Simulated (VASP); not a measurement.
# MgO (kat) (Fm-3m) in VASP: single point with LDA

Aim: the single point of MgO (kat) with LDA.

Program: VASP 6.6.1. These are calculated values, not measurements. Logs are shortened: lines on timing, memory, paths and dates and some standing lists are left out, and cuts for length are marked.

### 1 The cell of the first run

The structure is cubic, space group Fm-3m (No. 225). Conventional cell: a = 4.208 Å, b = 4.208 Å, c = 4.208 Å, α = 90.00°, β = 90.00°, γ = 90.00°. Mg (site symmetry m-3m) has 6 O at 2.10 Å within 2.8 Å. O (site symmetry m-3m) has 6 Mg at 2.10 Å within 2.8 Å.

### 2 Single point, LDA (strained cell)

INCAR reads:

```
PREC = Accurate
ENCUT = 600
EDIFF = 1E-6
ISMEAR = 0
SIGMA = 0.02
LREAL = F
LASPH = T
NELM = 120
ALGO = Normal
ISIF = 2
LWAVE = F
LCHARG = T
LELF = T
LVHAR = T
NBANDS = 15
GGA_COMPAT = F
```

KPOINTS reads:

```
regular mesh
0
Gamma
  10 10 10
```

POSCAR reads:

```
MgO
1.0
    0.0000000000      2.1037650585      2.1037650585
    2.1037650585      0.0000000000      2.1037650585
    2.1037650585      2.1037650585      0.0000000000
Mg O
1 1
Direct
    0.0000000000      0.0000000000      0.0000000000
    0.5000000000      0.5000000000      0.5000000000
```

Potentials or basis: VASP PAW LDA potentials, release 64 (Mg_sv, O).

The run is started by

```
$ cat potpaw_LDA.64/Mg_sv/POTCAR potpaw_LDA.64/O/POTCAR > POTCAR
$ mpirun -np 1 vasp_std > vasp.out
```

OUTCAR:

```text
PREC = Accurate
   ENCUT = 600
   EDIFF = 1E-6
   ISMEAR = 0
   LREAL = F
   LASPH = T
   NELM = 120
   ISIF = 2

 ion  position               nearest neighbor table
   1  0.000  0.000  0.000-   2 2.10   2 2.10   2 2.10   2 2.10   2 2.10   2 2.10
   2  0.500  0.500  0.500-   1 2.10   1 2.10   1 2.10   1 2.10   1 2.10   1 2.10

  LATTYP: Found a face centered cubic cell.
 ALAT       =     4.2075301170

  Lattice vectors:

 A1 = (   0.0000000000,   2.1037650585,   2.1037650585)
 A2 = (   2.1037650585,   0.0000000000,   2.1037650585)
 A3 = (   2.1037650585,   2.1037650585,   0.0000000000)

Analysis of symmetry for initial positions (statically):
=====================================================================
 Subroutine PRICEL returns:
 Original cell was already a primitive cell.

 Routine SETGRP: Setting up the symmetry group for a
 face centered cubic supercell.

 Subroutine GETGRP returns: Found 48 space group operations
 (whereof 48 operations were pure point group operations)
 out of a pool of 48 trial point group operations.

The static configuration has the point symmetry O_h .

Analysis of symmetry for dynamics (positions and initial velocities):
=====================================================================
 Subroutine PRICEL returns:
 Original cell was already a primitive cell.

 Routine SETGRP: Setting up the symmetry group for a
 face centered cubic supercell.

 Subroutine GETGRP returns: Found 48 space group operations
 (whereof 48 operations were pure point group operations)
 out of a pool of 48 trial point group operations.

The dynamic configuration has the point symmetry O_h .

 Subroutine INISYM returns: Found 48 space group operations
 (whereof 48 operations are pure point group operations),
 and found     1 'primitive' translations

----------------------------------------------------------------------------------------

                                     Primitive cell

  volume of cell :      18.6218

  direct lattice vectors                    reciprocal lattice vectors
     0.000000000  2.103765059  2.103765059    -0.237669125  0.237669125  0.237669125
     2.103765059  0.000000000  2.103765059     0.237669125 -0.237669125  0.237669125
     2.103765059  2.103765059  0.000000000     0.237669125  0.237669125 -0.237669125

  length of vectors
     2.975173078  2.975173078  2.975173078     0.411654999  0.411654999  0.411654999

  position of ions in fractional coordinates (direct lattice)
     0.000000000  0.000000000  0.000000000
     0.500000000  0.500000000  0.500000000

[... 82 lines left out ...]
   ISIF   =      2    stress and relaxation
   ISYM   =      2    0-nonsym 1-usesym 2-fastsym
   POTIM  = 0.5000    time-step for ionic-motion
   TEBEG  =    0.0;   TEEND  =   0.0 temperature during run
   PSTRESS=    0.0 pullay stress
   NELECT =      16.0000    total number of electrons
   NUPDOWN=      -1.0000    fix difference up-down
   EMIN   =  10.00;   EMAX   =-10.00  energy-range for DOS
   EFERMI =   0.00;   METHOD = LEGACY
   ISMEAR =     0;   SIGMA  =   0.02  broadening in eV -4-tet -1-fermi 0-gaus
   EFERMI_NEDOS =   21; number of points for ismear=-14 and -15
   IALGO  =     38    algorithm
   IMIX   =      4    mixing-type and parameters
     AMIX     =   0.40;   BMIX     =  1.00
     AMIX_MAG =   1.60;   BMIX_MAG =  1.00
  volume/ion in A,a.u.               =       9.31        62.83
  Fermi-wavevector in a.u.,A,eV,Ry     =   1.556351  2.941077 32.956425  2.422229
  Thomas-Fermi vector in A             =   2.660160
   LORBIT       =      0    0 simple, 1 ext, 2 COOP (PROOUT), +10 PAW based schemes
   GGA     = CA    functional components
   LHFCALC =     F    Hartree Fock is set to
   AEXX    =    0.0000 exact exchange contribution
   IVDW    =     0    specifies the selected vdW correction
   LEPSILON=     F    determine dielectric tensor
   LRPA    =     F    only Hartree local field effects (RPA)
 non-spin polarized calculation
 Gauss-broadening in eV      SIGMA  =   0.02
  energy-cutoff  :      600.00
  volume of cell :       18.62
 maximum number of plane-waves:       636
   NGX = 11   NGY = 11   NGZ = 11

 number of electron      16.0000007 magnetization

 Free energy of the ion-electron system (eV)
  ---------------------------------------------------
  ext. energy  EPLUGINS =         0.00000000
  ---------------------------------------------------
  free energy    TOTEN  =       -13.23957312 eV

  energy without entropy =      -13.23957312  energy(sigma->0) =      -13.23957312

 E-fermi :   2.7394     XC(G=0): -11.9504

 val. band max:        2.6109479345   @ k =   0.0000   0.0000   0.0000
 cond. band min:       7.3230590627   @ k =   0.0000   0.0000   0.0000
 fundamental gap:      4.7121111282
 Fermi energy:         2.7393729632

 k-point     1 :       0.0000    0.0000    0.0000
  band No.  band energies     occupation
      1     -68.7153      2.00000
      2     -36.1818      2.00000
      3     -36.1818      2.00000
      4     -36.1818      2.00000
      5     -14.3926      2.00000
      6       2.6109      2.00000
      7       2.6109      2.00000
      8       2.6109      2.00000
      9       7.3231      0.00000
     10      18.1516      0.00000
     11      18.1516      0.00000
     12      18.1516      0.00000
     13      22.1873      0.00000
     14      23.8257      0.00000
[... 401 lines left out ...]
      2     -36.2470      2.00000
      3     -36.2081      2.00000
      4     -36.2053      2.00000
      5     -13.0848      2.00000
      6      -1.0127      2.00000
      7       1.2830      2.00000
      8       1.5074      2.00000
      9      12.0547      0.00000
     10      12.5890      0.00000
     11      15.9915      0.00000
     12      20.5192      0.00000
     13      20.7305      0.00000
     14      27.2082      0.00000
     15      29.3762      0.00000

 [... further k-points ...]
[... 5 lines left out ...]
  --------------------------------------------------------------------------------------
  -------------------------------------------------------------------------------------
  Total       -0.6145618     -0.6145618     -0.6145618     -0.0000000     -0.0000000      0.0000000
  in kB      -52.8754898    -52.8754898    -52.8754898     -0.0000000     -0.0000000      0.0000000
  external PRESSURE =     -52.8754898 kB  Pullay stress =       0.0000000 kB

 VOLUME and BASIS-vectors are now :
 -----------------------------------------------------------------------------
  energy-cutoff  :      600.00
  volume of cell :       18.62
      direct lattice vectors                 reciprocal lattice vectors
     0.000000000  2.103765059  2.103765059    -0.237669125  0.237669125  0.237669125
     2.103765059  0.000000000  2.103765059     0.237669125 -0.237669125  0.237669125
     2.103765059  2.103765059  0.000000000     0.237669125  0.237669125 -0.237669125

 POSITION                                       TOTAL-FORCE (eV/Angst)
 -----------------------------------------------------------------------------------
      0.00000      0.00000      0.00000         0.000000      0.000000      0.000000
      2.10377      2.10377      2.10377        -0.000000     -0.000000     -0.000000
 -----------------------------------------------------------------------------------
    total drift:                                0.000000     -0.000000     -0.000000

  FREE ENERGIE OF THE ION-ELECTRON SYSTEM (eV)
  ---------------------------------------------------
  free  energy   TOTEN  =       -13.2395731186 eV

  energy  without entropy=      -13.2395731186  energy(sigma->0) =      -13.23957312
```

It took 7.2 s on 1 thread of AMD EPYC 9R45 (Zen 5), shared host; peak memory 0.1 GiB.

What came out:

```
Free energy            : -13.2396 eV
Pressure               : -5.3 GPa
Band gap on the k mesh : 4.71 eV, direct
```

Levels at points of the mesh, in eV from the valence-band top:
```csv
k point,band 5,band 6,band 7,band 8,band 9,band 10,band 11,band 12
"(0.00, 0.00, 0.00)",-17.00,0.00,0.00,0.00,4.71,15.54,15.54,15.54
"(0.50, 0.00, 0.00)",-15.62,-4.70,-0.67,-0.67,7.76,12.46,16.04,16.04
"(0.50, 0.50, 0.00)",-15.39,-4.14,-1.37,-1.37,8.89,9.79,12.93,18.69
```

Caveat: the cell differs from its parent crystal (strained cell); the cutoff is under 1.25 times the usual one of these potentials, so pressure, stress and relaxed cells hold a basis-set (Pulay) error.

Checking the settings:

There is a fault in the input of the VASP run above. ENCUT = 600 eV leaves little margin over the default cutoff (ENMAX) of the Mg_sv potential. An incomplete basis shows most in the stress, where it acts as a false pressure (Pulay stress), and so also in a relaxed cell. The usual choice for stresses is about 1.3 times the largest ENMAX.

The run was repeated with this line in the INCAR, and nothing else changed:

```
ENCUT = 650
```

|  | first run | second run |
| --- | --- | --- |
| pressure (GPa) | -5.29 | -5.66 |
| gap on the k mesh (eV) | 4.71 | 4.71 |

With the change the pressure falls by 0.37 GPa. As far as this setting goes, the second run's values are the better ones. The other settings and the input cell are as before, and weren't tested.

Both runs used VASP 6.6.1, the later one in a build with local bug fixes that don't change this comparison. The second took 11 s on one core of an Intel Xeon Platinum 8259CL, on a shared host.
